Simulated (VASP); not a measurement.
# Os (P6_3/mmc) in VASP: notebook

Runs on Os. Level: r2SCAN. Tasks: single point, relaxation of cell and atoms.

Everything below comes from runs of VASP 6.6.1. Logs are shortened: lines on timing, memory, paths and dates and some standing lists are left out, and cuts for length are marked.

## 1. The cell of the first run

It takes space group P6_3/mmc (No. 194, hexagonal). The conventional cell has a = 2.787 Å, b = 2.787 Å, c = 8.989 Å, α = 90.00°, β = 90.00°, γ = 120.00°. Within 3.6 Å of Os (site symmetry -3m) lie 12 Os at 2.76 to 2.79 Å. Within 3.6 Å of Os (site symmetry -6m2) lie 12 Os at 2.76 to 2.79 Å.

## 2. Single point, r2SCAN

POSCAR reads:

```
Os
1.0
    2.7869721885      0.0000000000      0.0000000000
   -1.3934860942      2.4135887149      0.0000000000
    0.0000000000      0.0000000000      8.9885353806
Os
4
Direct
    0.0000000000      0.0000000000      0.0000000000
    0.0000000000      0.0000000000      0.5000000000
    0.3333333333      0.6666666667      0.7500000000
    0.6666666667      0.3333333333      0.2500000000
```

INCAR.step1 reads:

```
SYSTEM = Os
PREC = Accurate
ENCUT = 520
ISMEAR = 0
SIGMA = 0.1
LREAL = .FALSE.
LASPH = .TRUE.
NELM = 80
NBANDS = 24
GGA = PE
ALGO = Normal
EDIFF = 1E-4
LWAVE = .TRUE.
LCHARG = .FALSE.
```

INCAR.step2 reads:

```
SYSTEM = Os
PREC = Accurate
ENCUT = 520
EDIFF = 1E-6
ISMEAR = 0
SIGMA = 0.1
LREAL = .FALSE.
LASPH = .TRUE.
NELM = 80
ALGO = Normal
ISIF = 2
LWAVE = .FALSE.
LCHARG = .FALSE.
METAGGA = R2SCAN
LMIXTAU = .TRUE.
NBANDS = 24
ISTART = 1
```

KPOINTS reads:

```
regular mesh
0
G
  9 9 2
  0 0 0
```

Potentials or basis: VASP PAW PBE potentials, release 64 (Os).

Run with:

```console
> cat potpaw_PBE.64/Os/POTCAR > POTCAR
> cp INCAR.step1 INCAR
> mpirun -np 1 vasp_std > vasp.out
> cp INCAR.step2 INCAR
> mpirun -np 1 vasp_std > vasp.out
```

OUTCAR:

```text
SYSTEM = Os
   PREC = Accurate
   ENCUT = 520
   EDIFF = 1E-6
   ISMEAR = 0
   LREAL = .FALSE.
   LASPH = .TRUE.
   NELM = 80
   ISIF = 2
   METAGGA = R2SCAN
   ISTART = 1

 ion  position               nearest neighbor table
   1  0.000  0.000  0.000-   3 2.76   4 2.76   3 2.76   4 2.76   4 2.76   3 2.76
   2  0.000  0.000  0.500-   3 2.76   4 2.76   3 2.76   4 2.76   4 2.76   3 2.76
   3  0.333  0.667  0.750-   1 2.76   2 2.76   1 2.76   2 2.76   1 2.76   2 2.76
   4  0.667  0.333  0.250-   1 2.76   2 2.76   1 2.76   2 2.76   1 2.76   2 2.76

  LATTYP: Found a hexagonal cell.
 ALAT       =     2.7869721885
 C/A-ratio  =     3.2251973729

  Lattice vectors:

 A1 = (   2.7869721885,   0.0000000000,   0.0000000000)
 A2 = (  -1.3934860942,   2.4135887149,   0.0000000000)
 A3 = (   0.0000000000,   0.0000000000,   8.9885353806)

Analysis of symmetry for initial positions (statically):
=====================================================================
 Subroutine PRICEL returns:
 Original cell was already a primitive cell.

 Routine SETGRP: Setting up the symmetry group for a
 hexagonal supercell.

 Subroutine GETGRP returns: Found 24 space group operations
 (whereof 12 operations were pure point group operations)
 out of a pool of 24 trial point group operations.

The static configuration has the point symmetry D_3d.
 The point group associated with its full space group is D_6h.

Analysis of symmetry for dynamics (positions and initial velocities):
=====================================================================
 Subroutine PRICEL returns:
 Original cell was already a primitive cell.

 Routine SETGRP: Setting up the symmetry group for a
 hexagonal supercell.

 Subroutine GETGRP returns: Found 24 space group operations
 (whereof 12 operations were pure point group operations)
 out of a pool of 24 trial point group operations.

The dynamic configuration has the point symmetry D_3d.
 The point group associated with its full space group is D_6h.

 Subroutine INISYM returns: Found 24 space group operations
 (whereof 12 operations are pure point group operations),
 and found     1 'primitive' translations

----------------------------------------------------------------------------------------

                                     Primitive cell

  volume of cell :      60.4623

[... 90 lines left out ...]
   NELM   =     80;   NELMIN=  2; NELMDL=  0     # of ELM steps
   EDIFF  = 0.1E-05   stopping-criterion for ELM
   LREAL  =      F    real-space projection
   EDIFFG = 0.1E-04   stopping-criterion for IOM
   NSW    =      0    number of steps for IOM
   IBRION =     -1    ionic relax: 0-MD 1-quasi-New 2-CG
   NFREE  =      0    steps in history (QN), initial steepest desc. (CG)
   ISIF   =      2    stress and relaxation
   ISYM   =      2    0-nonsym 1-usesym 2-fastsym
   POTIM  = 0.5000    time-step for ionic-motion
   TEBEG  =    0.0;   TEEND  =   0.0 temperature during run
   PSTRESS=    0.0 pullay stress
   NELECT =      32.0000    total number of electrons
   NUPDOWN=      -1.0000    fix difference up-down
   EMIN   =  10.00;   EMAX   =-10.00  energy-range for DOS
   EFERMI =   0.00;   METHOD = LEGACY
   ISMEAR =     0;   SIGMA  =   0.10  broadening in eV -4-tet -1-fermi 0-gaus
   EFERMI_NEDOS =   21; number of points for ismear=-14 and -15
   IALGO  =     38    algorithm
   IMIX   =      4    mixing-type and parameters
     AMIX     =   0.40;   BMIX     =  1.00
     AMIX_MAG =   1.60;   BMIX_MAG =  1.00
  volume/ion in A,a.u.               =      15.12       102.00
  Fermi-wavevector in a.u.,A,eV,Ry     =   1.324229  2.502431 23.858951  1.753583
  Thomas-Fermi vector in A             =   2.453779
   LORBIT       =      0    0 simple, 1 ext, 2 COOP (PROOUT), +10 PAW based schemes
   METAGGA = R2SCAN    functional components
   LHFCALC =     F    Hartree Fock is set to
   AEXX    =    0.0000 exact exchange contribution
   IVDW    =     0    specifies the selected vdW correction
   LEPSILON=     F    determine dielectric tensor
   LRPA    =     F    only Hartree local field effects (RPA)
 non-spin polarized calculation
 Gauss-broadening in eV      SIGMA  =   0.10
  energy-cutoff  :      520.00
  volume of cell :       60.46
 maximum number of plane-waves:      1645
 NGX is ok and might be reduce to    24
   NGX = 11   NGY = 11   NGZ = 33

 number of electron      31.9999999 magnetization

 Free energy of the ion-electron system (eV)
  ---------------------------------------------------
  ext. energy  EPLUGINS =         0.00000000
  ---------------------------------------------------
  free energy    TOTEN  =      -211.31089760 eV

  energy without entropy =     -211.29490009  energy(sigma->0) =     -211.30289884

 E-fermi :   8.1214     XC(G=0): -14.8795

 val. band max:        8.0529011610   @ k =   0.3333   0.2222   0.5000
 cond. band min:       8.1441543737   @ k =   0.0000   0.0000   0.0000
 fundamental gap:      0.0912532128
 Fermi energy:         8.1213596724

 k-point     1 :       0.0000    0.0000    0.0000
  band No.  band energies     occupation
      1      -2.5938      2.00000
      2      -0.2790      2.00000
      3      -0.2668      2.00000
      4       0.6902      2.00000
      5       4.6274      2.00000
      6       4.6692      2.00000
[... 637 lines left out ...]
     23      15.1370      0.00000
     24      15.1370      0.00000

------------------------ aborting loop because EDIFF is reached ----------------------------------------

  FORCE on cell =-STRESS in cart. coord.  units (eV):
  Direction    XX          YY          ZZ          XY          YZ          ZX
  --------------------------------------------------------------------------------------
  -------------------------------------------------------------------------------------
  Total       -9.8437928     -9.8437928     -9.4215361     -0.0000000      0.0000000      0.0000000
  in kB     -260.8484206   -260.8484206   -249.6591367     -0.0000000      0.0000000      0.0000000
  external PRESSURE =    -257.1186593 kB  Pullay stress =       0.0000000 kB

 VOLUME and BASIS-vectors are now :
 -----------------------------------------------------------------------------
  energy-cutoff  :      520.00
  volume of cell :       60.46
      direct lattice vectors                 reciprocal lattice vectors
     2.786972189  0.000000000  0.000000000     0.358812336  0.207160398  0.000000000
    -1.393486094  2.413588715  0.000000000     0.000000000  0.414320797  0.000000000
     0.000000000  0.000000000  8.988535381     0.000000000  0.000000000  0.111252830

 POSITION                                       TOTAL-FORCE (eV/Angst)
 -----------------------------------------------------------------------------------
      0.00000      0.00000      0.00000        -0.000000      0.000000     -0.000000
      0.00000      0.00000      4.49427        -0.000000      0.000000     -0.000000
     -0.00000      1.60906      6.74140        -0.000000     -0.000000     -0.000000
      1.39349      0.80453      2.24713         0.000000      0.000000      0.000000
 -----------------------------------------------------------------------------------
    total drift:                                0.000000     -0.000000     -0.000000

  FREE ENERGIE OF THE ION-ELECTRON SYSTEM (eV)
  ---------------------------------------------------
  free  energy   TOTEN  =      -211.3108975991 eV

  energy  without entropy=     -211.2949000908  energy(sigma->0) =     -211.30289884
```

OUTCAR.step1:

```text
SYSTEM = Os
   PREC = Accurate
   ENCUT = 520
   ISMEAR = 0
   LREAL = .FALSE.
   LASPH = .TRUE.
   NELM = 80
[... 876 lines left out ...]
      0.00000      0.00000      4.49427         0.000000      0.000000      0.000000
     -0.00000      1.60906      6.74140         0.000000      0.000000      0.000000
      1.39349      0.80453      2.24713        -0.000000     -0.000000     -0.000000
 -----------------------------------------------------------------------------------
    total drift:                                0.000000     -0.000000     -0.000000

  FREE ENERGIE OF THE ION-ELECTRON SYSTEM (eV)
  ---------------------------------------------------
  free  energy   TOTEN  =       -44.4749107368 eV

  energy  without entropy=      -44.4576156192  energy(sigma->0) =      -44.46626318
```

Wall time 2.6 min (1 thread of Oxide Virtual Turin-like, shared host); peak memory 0.17 GiB.

What came out:

- Free energy: -211.3109 eV
- Pressure: -25.7 GPa
- Band gap on the k mesh: zero (bands 16 and 17 overlap by 2.99 eV)

Levels at points of the mesh, in eV from the Fermi level:
| k point | band 14 | band 15 | band 16 | band 17 | band 18 | band 19 |
| --- | --- | --- | --- | --- | --- | --- |
| (0.00, 0.00, 0.00) | -2.32 | -2.32 | -0.80 | -0.80 | -0.18 | 0.02 |
| (0.00, 0.00, 0.50) | -2.65 | -1.99 | -1.99 | -0.33 | -0.33 | -0.33 |

Caveat: the cell stands under tension; the PAW data sets were made with another functional, which shifts forces and pressure a little; spin-orbit coupling is left out, which moves the levels of the heavy elements.

## 3. Relaxation of cell and atoms, r2SCAN

POSCAR is that of step 2.

INCAR.step1 reads:

```
PREC = Accurate
ENCUT = 600
ISMEAR = 0
SIGMA = 0.1
LREAL = False
LASPH = True
NELM = 100
GGA = PE
ALGO = Normal
EDIFF = 1E-4
LWAVE = True
LCHARG = False
```

INCAR.step2 reads:

```
PREC = Accurate
ENCUT = 600
EDIFF = 1E-7
ISMEAR = 0
SIGMA = 0.1
LREAL = False
LASPH = True
NELM = 100
ALGO = Normal
ISIF = 3
LWAVE = False
LCHARG = False
METAGGA = R2SCAN
LMIXTAU = True
IBRION = 2
NSW = 90
EDIFFG = -0.04
ISTART = 1
```

KPOINTS reads:

```
regular mesh
0
Gamma
  9 9 2
```

Potentials or basis: VASP PAW PBE potentials, release 64 (Os).

Run with:

```console
> cat potpaw_PBE.64/Os/POTCAR > POTCAR
> cp INCAR.step1 INCAR
> mpirun -np 1 vasp_std > vasp.out
> cp INCAR.step2 INCAR
> mpirun -np 1 vasp_std > vasp.out
```

It took 27 min on 1 thread of Oxide Virtual Turin-like, shared host; peak memory 0.2 GiB.

It converged, with:

```yaml
Free_energy: -211.6661 eV
Relaxed_volume: 14.08 Å³/atom
Relaxed_cell: a = 2.719 Å, b = 2.719 Å, c = 8.801 Å, α = 90.00°, β = 90.00°, γ = 120.00°
Space_group_after_relaxing_to_0.1_Å: P6_3/mmc (No. 194)
Pressure_after_relaxing: 0.0 GPa
```

Final structure:
```
Os
1.0
     2.71869    0.00000    0.00000
    -1.35935    2.35446    0.00000
     0.00000    0.00000    8.80080
Os
4
Direct
  0.00000 0.00000 0.00000
  0.00000 0.00000 0.50000
  0.33333 0.66667 0.75000
  0.66667 0.33333 0.25000
```

Levels at points of the mesh, in eV from the Fermi level:
```
           k point  band 12  band 13  band 14  band 15  band 16  band 17  band 18  band 19  band 20
(0.00, 0.00, 0.00)    -2.74    -2.74    -2.57    -2.57    -0.85    -0.85    -0.26     0.05     0.05
(0.00, 0.00, 0.50)    -2.92    -2.92    -2.92    -2.15    -2.15    -0.34    -0.34    -0.34    -0.34
```

Caveat: the highest band isn't always empty, so the run may have too few bands; the PAW data sets were made with another functional, which shifts forces and pressure a little; spin-orbit coupling is left out, which moves the levels of the heavy elements.

The gap in the log of VASP goes by the Fermi energy; the results here count the filled bands.

Refining the calculation:

The output of one of the VASP runs behind these results (Os, r2SCAN, 9×9×2 mesh) holds a warning:

```
Your highest band is occupied at some k-points! Unless you are
performing a calculation for an insulator or semiconductor, without
unoccupied bands, you have included TOO FEW BANDS!! Please increase
the parameter NBANDS in file INCAR to ensure that the highest band
is unoccupied at all k-points. It is always recommended to include
a few unoccupied bands to accelerate the convergence of
molecular-dynamics runs (even for insulators or semiconductors),
since the presence of unoccupied bands improves wavefunction
prediction and helps to suppress 'band-crossings'.
```

With 20 bands the highest one wasn't always empty. A run without an empty band can't tell whether further states should be occupied, and if they should, its results are off.

The run was repeated with this line in the INCAR, all else as before:

```
NBANDS = 28
```

The warning no longer appears.

|  | first run | second run |
| --- | --- | --- |
| energy per atom, σ → 0 (eV) | -52.9149 | -52.9149 |
| relaxed volume per atom (Å³) | 14.08 | 14.08 |
| relaxed length of the first cell vector (Å) | 2.719 | 2.719 |
| relaxed length of the third cell vector (Å) | 8.801 | 8.801 |

Here the values hardly move, which could only be known by checking.

Both runs used VASP 6.6.1, the later one in a build with local bug fixes. The second took 19 min on one core of an Intel Xeon Platinum 8375C, on a shared host.
